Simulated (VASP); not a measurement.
# Si3Cl (Fm-3m) in VASP: further runs, part 2 of 2

VASP 6.6.1.

## Step 4: Single point, PBE

This run uses another cell than the first one, of 16.50 Å³/atom.

Contents of INCAR:

```
PREC     = Accurate       # precision mode
ENCUT    = 500            # plane-wave cutoff, eV
EDIFF    = 1E-6           # SCF threshold, eV
ISMEAR   = 0              # smearing method
SIGMA    = 0.1            # smearing width, eV
LREAL    = F              # projectors in reciprocal space
LASPH    = T              # aspherical terms in the spheres
NELM     = 120            # most SCF steps
ALGO     = Normal         # electronic algorithm
ISIF     = 2              # what is computed and relaxed
LWAVE    = F              # write WAVECAR
LCHARG   = F              # write CHGCAR
GGA      = PE             # functional
NBANDS   = 18             # bands
GGA_COMPAT= F
```

Contents of KPOINTS:

```
regular mesh
0
Gamma
  6 6 6
```

Contents of POSCAR:

```
Si3Cl
1.0
    0.0000000000      3.2075545777      3.2075545777
    3.2075545777      0.0000000000      3.2075545777
    3.2075545777      3.2075545777      0.0000000000
Si Cl
3 1
Direct
    0.5000000000      0.5000000000      0.5000000000
    0.2500000000      0.2500000000      0.2500000000
    0.7500000000      0.7500000000      0.7500000000
    0.0000000000      0.0000000000      0.0000000000
```

Potentials or basis: VASP PAW PBE potentials, release 64 (Si, Cl).

Run with:

```bash
cat potpaw_PBE.64/Si/POTCAR potpaw_PBE.64/Cl/POTCAR > POTCAR
mpirun -np 1 vasp_std > vasp.out
```

OUTCAR:

```text
PREC = Accurate
   ENCUT = 500
   EDIFF = 1E-6
   ISMEAR = 0
   LREAL = F
   LASPH = T
   NELM = 120
   ISIF = 2
   GGA = PE

 ion  position               nearest neighbor table
   1  0.500  0.500  0.500-   2 2.78   2 2.78   2 2.78   2 2.78   3 2.78   3 2.78   3 2.78   3 2.78

   2  0.250  0.250  0.250-   4 2.78   4 2.78   4 2.78   1 2.78   4 2.78   1 2.78   1 2.78   1 2.78

   3  0.750  0.750  0.750-   1 2.78   1 2.78   1 2.78   1 2.78   4 2.78   4 2.78   4 2.78   4 2.78
[... 526 lines left out ...]

  FORCE on cell =-STRESS in cart. coord.  units (eV):
  Direction    XX          YY          ZZ          XY          YZ          ZX
  --------------------------------------------------------------------------------------
  -------------------------------------------------------------------------------------
  Total        0.0759659      0.0759659      0.0759659     -0.0000000     -0.0000000      0.0000000
  in kB        1.8440689      1.8440689      1.8440689     -0.0000000     -0.0000000      0.0000000
  external PRESSURE =       1.8440689 kB  Pullay stress =       0.0000000 kB

 VOLUME and BASIS-vectors are now :
 -----------------------------------------------------------------------------
  energy-cutoff  :      500.00
  volume of cell :       66.00
      direct lattice vectors                 reciprocal lattice vectors
     0.000000000  3.207554578  3.207554578    -0.155881993  0.155881993  0.155881993
     3.207554578  0.000000000  3.207554578     0.155881993 -0.155881993  0.155881993
     3.207554578  3.207554578  0.000000000     0.155881993  0.155881993 -0.155881993

 POSITION                                       TOTAL-FORCE (eV/Angst)
 -----------------------------------------------------------------------------------
      3.20755      3.20755      3.20755        -0.000000     -0.000000      0.000000
      1.60378      1.60378      1.60378         0.000000      0.000000      0.000000
      4.81133      4.81133      4.81133        -0.000000      0.000000     -0.000000
      0.00000      0.00000      0.00000        -0.000000     -0.000000      0.000000
 -----------------------------------------------------------------------------------
    total drift:                               -0.000000      0.000000      0.000000

  FREE ENERGIE OF THE ION-ELECTRON SYSTEM (eV)
  ---------------------------------------------------
  free  energy   TOTEN  =       -15.8419387581 eV

  energy  without entropy=      -15.8229436859  energy(sigma->0) =      -15.83244122
```

OSZICAR:

```text
N       E                     dE             d eps       ncg     rms          rms(c)
DAV:   1     0.452147522056E+02    0.45215E+02   -0.73246E+03   576   0.844E+02
DAV:   2    -0.129755340727E+02   -0.58190E+02   -0.54350E+02   780   0.134E+02
DAV:   3    -0.159152020158E+02   -0.29397E+01   -0.29052E+01   722   0.286E+01
DAV:   4    -0.159348401527E+02   -0.19638E-01   -0.19622E-01   664   0.305E+00
DAV:   5    -0.159350315185E+02   -0.19137E-03   -0.19135E-03   682   0.285E-01    0.984E+00
DAV:   6    -0.158492407109E+02    0.85791E-01   -0.12595E-01   624   0.173E+00    0.583E+00
DAV:   7    -0.158433164306E+02    0.59243E-02   -0.48181E-02   672   0.103E+00    0.112E+00
DAV:   8    -0.158419052012E+02    0.14112E-02   -0.44144E-03   616   0.366E-01    0.167E-01
DAV:   9    -0.158419332962E+02   -0.28095E-04   -0.36898E-04   696   0.121E-01    0.706E-02
DAV:  10    -0.158419386952E+02   -0.53989E-05   -0.29112E-05   622   0.310E-02    0.427E-02
DAV:  11    -0.158419387581E+02   -0.62982E-07   -0.47130E-06   694   0.156E-02
   1 F= -.15841939E+02 E0= -.15832441E+02  d E =-.189951E-01
```

Run time: 29 s. Hardware: 1 thread of Intel Xeon 8259CL, shared host; peak memory 0.2 GiB.

What came out:

| Item | Value |
| --- | --- |
| Free energy | -15.8419 eV |
| Pressure | 0.2 GPa |
| Band gap on the k mesh | zero (an odd number of electrons rules out a gap without spin polarisation) |

Caveat: an odd number of electrons without spin polarisation forces a metal; a magnetic or distorted state may lie lower.

## Step 5: Relaxation of cell and atoms, PBE

This run uses another cell than the first one, of 20.15 Å³/atom.

Contents of INCAR:

```
SYSTEM = Si3Cl
  ALGO = Normal
  EDIFF = 1E-7
  EDIFFG = -0.04
  ENCUT = 500
  GGA = PE
  GGA_COMPAT = .FALSE.
  IBRION = 2
  ISIF = 3
  ISMEAR = 0
  LASPH = .TRUE.
  LCHARG = .FALSE.
  LREAL = .FALSE.
  LWAVE = .FALSE.
  NELM = 120
  NELMIN = 4
  NSW = 90
  PREC = Accurate
  SIGMA = 0.1
```

Contents of KPOINTS:

```
k-points
0
G
  4 4 4
  0 0 0
```

Contents of POSCAR:

```
Si3Cl
1.0
    0.0000000000      3.4287576427      3.4287576427
    3.4287576427      0.0000000000      3.4287576427
    3.4287576427      3.4287576427      0.0000000000
Si Cl
3 1
Direct
    0.5000000000      0.5000000000      0.5000000000
    0.2500000000      0.2500000000      0.2500000000
    0.7500000000      0.7500000000      0.7500000000
    0.0000000000      0.0000000000      0.0000000000
```

Run with:

```bash
cat potpaw_PBE.64/Si/POTCAR potpaw_PBE.64/Cl/POTCAR > POTCAR
mpirun -np 1 vasp_std > vasp.out
```

It took 62 s on 1 thread of Intel Xeon 8259CL, shared host; peak memory 0.2 GiB.

The run converged. Its results:

* Free energy: -15.8247 eV
* Relaxed volume: 16.01 Å³/atom
* Relaxed cell: a = 4.491 Å, b = 4.491 Å, c = 4.491 Å, α = 60.00°, β = 60.00°, γ = 60.00°
* Space group after relaxing (to 0.1 Å): Fm-3m (No. 225)
* Energy gained by relaxing: 157.4 meV/atom
* Ionic steps: 4
* Pressure after relaxing: 0.0 GPa

The path:
```
step  energy change (eV)  largest force (eV/Å)  pressure (GPa)  volume (Å³)
   1              0.0000                0.0000           -9.40        80.62
   2             -0.5889                0.0000           -3.53        67.60
   3             -0.6291                0.0000           -0.44        64.46
   4             -0.6296                0.0000            0.03        64.05
```

Final structure:
```xyz
4
Lattice="0.0000 3.1756 3.1756 3.1756 0.0000 3.1756 3.1756 3.1756 0.0000" Properties=species:S:1:pos:R:3 pbc="T T T"
Si    3.1756    3.1756    3.1756
Si    1.5878    1.5878    1.5878
Si    4.7635    4.7635    4.7635
Cl    3.1756    0.0000    3.1756
```

Levels at points of the mesh, in eV from the Fermi level:
```csv
k point,band 6,band 7,band 8,band 9,band 10,band 11,band 12,band 13
"(0.00, 0.00, 0.00)",-3.75,-2.19,-2.19,-2.19,-0.94,-0.94,-0.94,-0.87
"(0.50, 0.00, 0.00)",-4.50,-3.10,-3.10,-1.82,1.05,1.46,1.46,3.75
"(0.50, 0.50, 0.00)",-6.50,-1.55,-0.72,-0.72,1.47,3.00,3.00,4.74
```

Caveat: the k points lie up to 0.43 Å⁻¹ apart in the final cell; the volume moved by over 15 % at a fixed basis, so the end points are rough; the highest band isn't always empty, so the run may have too few bands.

## Step 6: Relaxation of cell and atoms, PBE

Contents of INCAR:

```
ALGO     = Normal         # electronic algorithm
EDIFF    = 1E-7           # SCF threshold, eV
EDIFFG   = -0.04          # ionic threshold
ENCUT    = 500            # plane-wave cutoff, eV
GGA      = PE             # functional
GGA_COMPAT= F            
IBRION   = 2              # ionic algorithm
ISIF     = 3              # what is computed and relaxed
ISMEAR   = 0              # smearing method
LASPH    = T              # aspherical terms in the spheres
LCHARG   = F              # write CHGCAR
LREAL    = F              # projectors in reciprocal space
LWAVE    = F              # write WAVECAR
NELM     = 120            # most SCF steps
NELMIN   = 4            
NSW      = 90             # ionic steps
PREC     = Accurate       # precision mode
SIGMA    = 0.1            # smearing width, eV
```

Contents of KPOINTS:

```
k-points
0
Gamma
  6 6 6
```

Contents of POSCAR:

```
Si3Cl
1.0
    0.0000000000      3.1767488584      3.1767488584
    3.1767488584      0.0000000000      3.1767488584
    3.1767488584      3.1767488584      0.0000000000
Si Cl
3 1
Direct
    0.5000000000      0.5000000000      0.5000000000
    0.2500000000      0.2500000000      0.2500000000
    0.7500000000      0.7500000000      0.7500000000
    0.0000000000      0.0000000000      0.0000000000
```

Potentials or basis: VASP PAW PBE potentials, release 64 (Si, Cl).

Run with:

```bash
cat potpaw_PBE.64/Si/POTCAR potpaw_PBE.64/Cl/POTCAR > POTCAR
mpirun -np 1 vasp_std > vasp.out
```

Wall time 52 s (1 thread of Intel Xeon 8259CL, shared host); peak memory 0.2 GiB.

The run converged. Its results:

```yaml
Free_energy: -15.8414 eV
Relaxed_volume: 16.52 Å³/atom
Relaxed_cell: a = 4.538 Å, b = 4.538 Å, c = 4.538 Å, α = 60.00°, β = 60.00°, γ = 60.00°
Space_group_after_relaxing_to_0.1_Å: Fm-3m (No. 225)
Energy_gained_by_relaxing: 3.3 meV/atom
Ionic_steps: 2
Pressure_after_relaxing: 0.1 GPa
```

Step by step:
```csv
step,energy change (eV),largest force (eV/Å),pressure (GPa),volume (Å³)
1,0.0000,0.0000,2.09,64.12
2,-0.0133,0.0000,0.10,66.08
```

Final structure:
```cif
data_structure
_symmetry_space_group_name_H-M 'P 1'
_symmetry_Int_Tables_number 1
_cell_length_a 4.5380
_cell_length_b 4.5380
_cell_length_c 4.5380
_cell_angle_alpha 60.000
_cell_angle_beta 60.000
_cell_angle_gamma 60.000
_cell_volume 66.08
loop_
_atom_site_label
_atom_site_type_symbol
_atom_site_fract_x
_atom_site_fract_y
_atom_site_fract_z
_atom_site_occupancy
Si1 Si 0.50000 0.50000 0.50000 1
Si2 Si 0.25000 0.25000 0.25000 1
Si3 Si 0.75000 0.75000 0.75000 1
Cl1 Cl 0.00000 0.00000 0.00000 1
```

Levels at points of the mesh, in eV from the Fermi level:
```csv
k point,band 7,band 8,band 9,band 10,band 11,band 12
"(0.00, 0.00, 0.00)",-1.98,-1.98,-1.98,-0.96,-0.76,-0.76
"(0.50, 0.00, 0.00)",-2.86,-2.86,-1.79,1.05,1.55,1.55
"(0.50, 0.50, 0.00)",-1.50,-0.60,-0.60,1.48,3.05,3.05
```

Caveat: the highest band isn't always empty, so the run may have too few bands.

## Step 7: Single point, PBE

This run uses another cell than the first one, of 16.36 Å³/atom.

Contents of INCAR:

```
PREC = Accurate
ENCUT = 500
EDIFF = 1E-6
ISMEAR = 0
SIGMA = 0.1
LREAL = F
LASPH = T
NELM = 120
ALGO = Normal
ISIF = 2
LWAVE = F
LCHARG = F
GGA = PE
NBANDS = 18
GGA_COMPAT = F
```

Contents of KPOINTS:

```
regular mesh
0
Gamma
  12 12 12
```

Contents of POSCAR:

```
Si3Cl
1.0
    0.0000000000      3.1984745146      3.1984745146
    3.1984745146      0.0000000000      3.1984745146
    3.1984745146      3.1984745146      0.0000000000
Si Cl
3 1
Direct
    0.5000000000      0.5000000000      0.5000000000
    0.2500000000      0.2500000000      0.2500000000
    0.7500000000      0.7500000000      0.7500000000
    0.0000000000      0.0000000000      0.0000000000
```

Run with:

```bash
cat potpaw_PBE.64/Si/POTCAR potpaw_PBE.64/Cl/POTCAR > POTCAR
mpirun -np 1 vasp_std > vasp.out
```

Wall time 1.8 min (1 thread of Intel Xeon 8259CL, shared host); peak memory 0.23 GiB.

The run converged. Its results:

* Free energy: -15.9080 eV
* Pressure: 0.0 GPa
* Band gap on the k mesh: zero (an odd number of electrons rules out a gap without spin polarisation)

Levels at points of the mesh, in eV from the Fermi level:
| k point | band 7 | band 8 | band 9 | band 10 | band 11 | band 12 |
| --- | --- | --- | --- | --- | --- | --- |
| (0.00, 0.00, 0.00) | -2.07 | -2.07 | -2.07 | -0.95 | -0.83 | -0.83 |
| (0.50, 0.00, 0.00) | -2.95 | -2.95 | -1.82 | 1.03 | 1.50 | 1.50 |
| (0.50, 0.50, 0.00) | -1.53 | -0.65 | -0.65 | 1.46 | 3.01 | 3.01 |

Caveat: an odd number of electrons without spin polarisation forces a metal; a magnetic or distorted state may lie lower.

## Step 8: Summary

| task | cell | k mesh | gap on the mesh (eV) | pressure (GPa) | relaxed volume (Å³/atom) |
| --- | --- | --- | --- | --- | --- |
| single point | a = 4.493 Å, angles 60.0°, 4 atoms | 4 × 4 × 4 | none | -0.1 | - |
| single point | a = 4.849 Å, angles 60.0°, 4 atoms | 4 × 4 × 4 | none | -9.4 | - |
| single point | a = 4.536 Å, angles 60.0°, 4 atoms | 6 × 6 × 6 | none | 0.2 | - |
| relaxation of cell and atoms | relaxed from a = 4.849 Å, angles 60.0°, 4 atoms | 4 × 4 × 4 | - | 0.0 | 16.01 |
| relaxation of cell and atoms | relaxed from a = 4.493 Å, angles 60.0°, 4 atoms | 6 × 6 × 6 | - | 0.1 | 16.52 |
| single point | a = 4.523 Å, angles 60.0°, 4 atoms | 12 × 12 × 12 | none | 0.0 | - |

Alike in all rows: level PBE; potentials or basis VASP PAW PBE potentials, release 64 (Si, Cl); no spin polarisation; cutoff (eV) 500; smearing gaussian 0.1 eV.

Caveats: some runs use coarse meshes; an odd number of electrons without spin polarisation forces a metal (at least some runs); a magnetic or distorted state may lie lower (at least some runs); the highest band isn't always empty, so the run may have too few bands (at least some runs); the volume moved by over 15 % at a fixed basis, so the end points are rough (at least some runs).

Total energies depend on the potentials used, so only differences within one code and one set of settings carry meaning.

Follow-up:

The output of one of the VASP runs behind these results (Si3Cl, PBE, 4×4×4 mesh) holds a warning:

```
Your highest band is occupied at some k-points! Unless you are
performing a calculation for an insulator or semiconductor, without
unoccupied bands, you have included TOO FEW BANDS!! Please increase
the parameter NBANDS in file INCAR to ensure that the highest band
is unoccupied at all k-points. It is always recommended to include
a few unoccupied bands to accelerate the convergence of
molecular-dynamics runs (even for insulators or semiconductors),
since the presence of unoccupied bands improves wavefunction
prediction and helps to suppress 'band-crossings'.
```

With 13 bands the highest one wasn't always empty. A run without an empty band can't tell whether further states should be occupied, and if they should, its results are off.

So the calculation was run again with this line in the INCAR, all else as before:

```
NBANDS = 19
```

The warning no longer appears.

|  | first run | second run |
| --- | --- | --- |
| energy per atom, σ → 0 (eV) | -3.9533 | -3.9533 |
| relaxed volume per atom (Å³) | 16.01 | 16.01 |
| relaxed length of the first cell vector (Å) | 4.491 | 4.491 |

Here the values hardly move, which could only be known by checking.

Both runs used VASP 6.6.1, the later one in a build with local bug fixes. The second took 29 s on one core of an Intel Xeon 6975P-C, on a shared host.
